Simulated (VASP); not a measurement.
A run of VASP 6.6.1 is set up as follows.

INCAR

```
ALGO     = Normal         # electronic algorithm
EDIFF    = 1E-8           # SCF threshold, eV
ENCUT    = 520            # plane-wave cutoff, eV
ISIF     = 2              # what is computed and relaxed
ISMEAR   = 0              # smearing method
LASPH    = T              # aspherical terms in the spheres
LCALCEPS = T            
LCHARG   = F              # write CHGCAR
LMIXTAU  = T            
LREAL    = F              # projectors in reciprocal space
LWAVE    = F              # write WAVECAR
METAGGA  = R2SCAN         # meta-GGA
NELM     = 60             # most SCF steps
PREC     = Accurate       # precision mode
SIGMA    = 0.01           # smearing width, eV
```

The input KPOINTS:

```
k-points
0
Gamma
  8 8 8
```

POSCAR

```
BP
1.0
    0.0000000000      2.2683155811      2.2683155811
    2.2683155811      0.0000000000      2.2683155811
    2.2683155811      2.2683155811      0.0000000000
B P
1 1
Direct
    0.0000000000      0.0000000000      0.0000000000
    0.2500000000      0.2500000000      0.2500000000
```

Potentials or basis: VASP PAW PBE potentials, release 64 (B, P).

Command:

```bash
$ cat potpaw_PBE.64/B/POTCAR potpaw_PBE.64/P/POTCAR > POTCAR
$ mpirun -np 1 vasp_std > vasp.out
```

(1) Estimate the electronic dielectric tensor (diagonal).

(2) Estimate the Born charges (mean of the diagonal).

(3) Predict the band gap on the k mesh.

## Answers

(1) 8.63.

(2) B -0.44; P +0.44 e.

(3) 1.48 eV (least direct gap 3.64 eV).

Cost: the VASP run behind this (2 atoms in its input) took 22 min on one MPI rank of Intel Xeon 8259CL. The host was shared with other jobs.

Checking the settings:

The output of the VASP run above holds a warning:

```
One or more components of EFIELD_PEAD are too large for comfort. In
all probability, you are too near to the onset of Zener tunneling.
Possible SOLUTIONS:
) Choose a smaller electric field.
) Use a less dense grid of k-points.
```

The finite field is too strong for this gap and k mesh. Near the onset of Zener tunnelling the polarised state is no longer stable, and the response needn't be linear. A weaker field also needs a tight EDIFF, as the signal shrinks with it.

The run was repeated with this line in the INCAR, all else as before:

```
EFIELD_PEAD = 0.002 0.002 0.002
```

The warning no longer appears.

|  | first run | second run |
| --- | --- | --- |
| electronic dielectric constant, mean of the diagonal | 8.63 | 8.54 |

With the change the dielectric constant falls by 0.09 (1.0 %). The weaker field's signal is nearer the noise of the electronic convergence, so the difference is a guide to the uncertainty rather than a correction.

Both runs used VASP 6.6.1, the later one in a build with local bug fixes that don't change this comparison. The second took 11 min on one core of an Intel Xeon Platinum 8375C, on a shared host.
